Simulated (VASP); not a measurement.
A run of VASP 6.6.1 is set up as follows.

Contents of INCAR:

```
  PREC = Accurate
  ENCUT = 600
  EDIFF = 1E-6
  ISMEAR = 0
  SIGMA = 0.01
  LREAL = False
  LASPH = True
  NELM = 120
  ALGO = Normal
  ISIF = 2
  LWAVE = False
  LCHARG = True
  GGA = PE
  LELF = True
  LVHAR = True
  NBANDS = 45
  GGA_COMPAT = False
```

The input KPOINTS:

```
Automatic mesh
0
Gamma
  6 6 6
```

Contents of POSCAR:

```
MgZn3O4
1.0
    4.6135446448      0.0000000000      0.0000000000
    0.0000000000      4.6135446448      0.0000000000
    0.0000000000      0.0000000000      4.6135446448
Mg Zn O
1 3 4
Direct
    0.5000000000      0.5000000000      0.5000000000
    0.5000000000      0.0000000000      0.0000000000
    0.0000000000      0.0000000000      0.5000000000
    0.0000000000      0.5000000000      0.0000000000
    0.2516596075      0.7483403925      0.2516596075
    0.2516596075      0.2516596075      0.7483403925
    0.7483403925      0.7483403925      0.7483403925
    0.7483403925      0.2516596075      0.2516596075
```

Potentials or basis: VASP PAW PBE potentials, release 64 (Mg_sv, Zn, O).

Command:

```sh
$ cat potpaw_PBE.64/Mg_sv/POTCAR potpaw_PBE.64/Zn/POTCAR potpaw_PBE.64/O/POTCAR > POTCAR
$ mpirun -np 1 vasp_std > vasp.out
```

Question: Predict the pressure.

Answer: 0.5 GPa.

Question: Estimate the largest force.

Answer: 0.025 eV/Å.

Forces on the atoms (eV/Å):
```
Mg   0.000  0.000  0.000
Zn   0.000  0.000  0.000
Zn   0.000  0.000  0.000
Zn   0.000  0.000  0.000
O    0.014 -0.014  0.014
O    0.014  0.014 -0.014
O   -0.014 -0.014 -0.014
O   -0.014  0.014  0.014
```

Caveat: the cutoff is under 1.25 times the usual one of these potentials, so pressure, stress and relaxed cells hold a basis-set (Pulay) error.

A second look at the settings:

A setting needs another look in the VASP run above. ENCUT = 600 eV leaves little margin over the default cutoff (ENMAX) of the Mg_sv potential. An incomplete basis shows most in the stress, where it acts as a false pressure (Pulay stress), and so also in a relaxed cell. The usual choice for stresses is about 1.3 times the largest ENMAX.

The run was repeated with this line in the INCAR, all else as before:

```
ENCUT = 650
```

|  | first run | second run |
| --- | --- | --- |
| pressure (GPa) | 0.49 | 0.38 |
| largest force on an atom (eV/Å) | 0.025 | 0.026 |

Here the changes are small in absolute terms, which could only be known by checking.

Both runs used VASP 6.6.1, the later one in a build with local bug fixes that don't change this comparison. The second took 140 s on one core of an Intel Xeon Platinum 8375C, on a shared host.
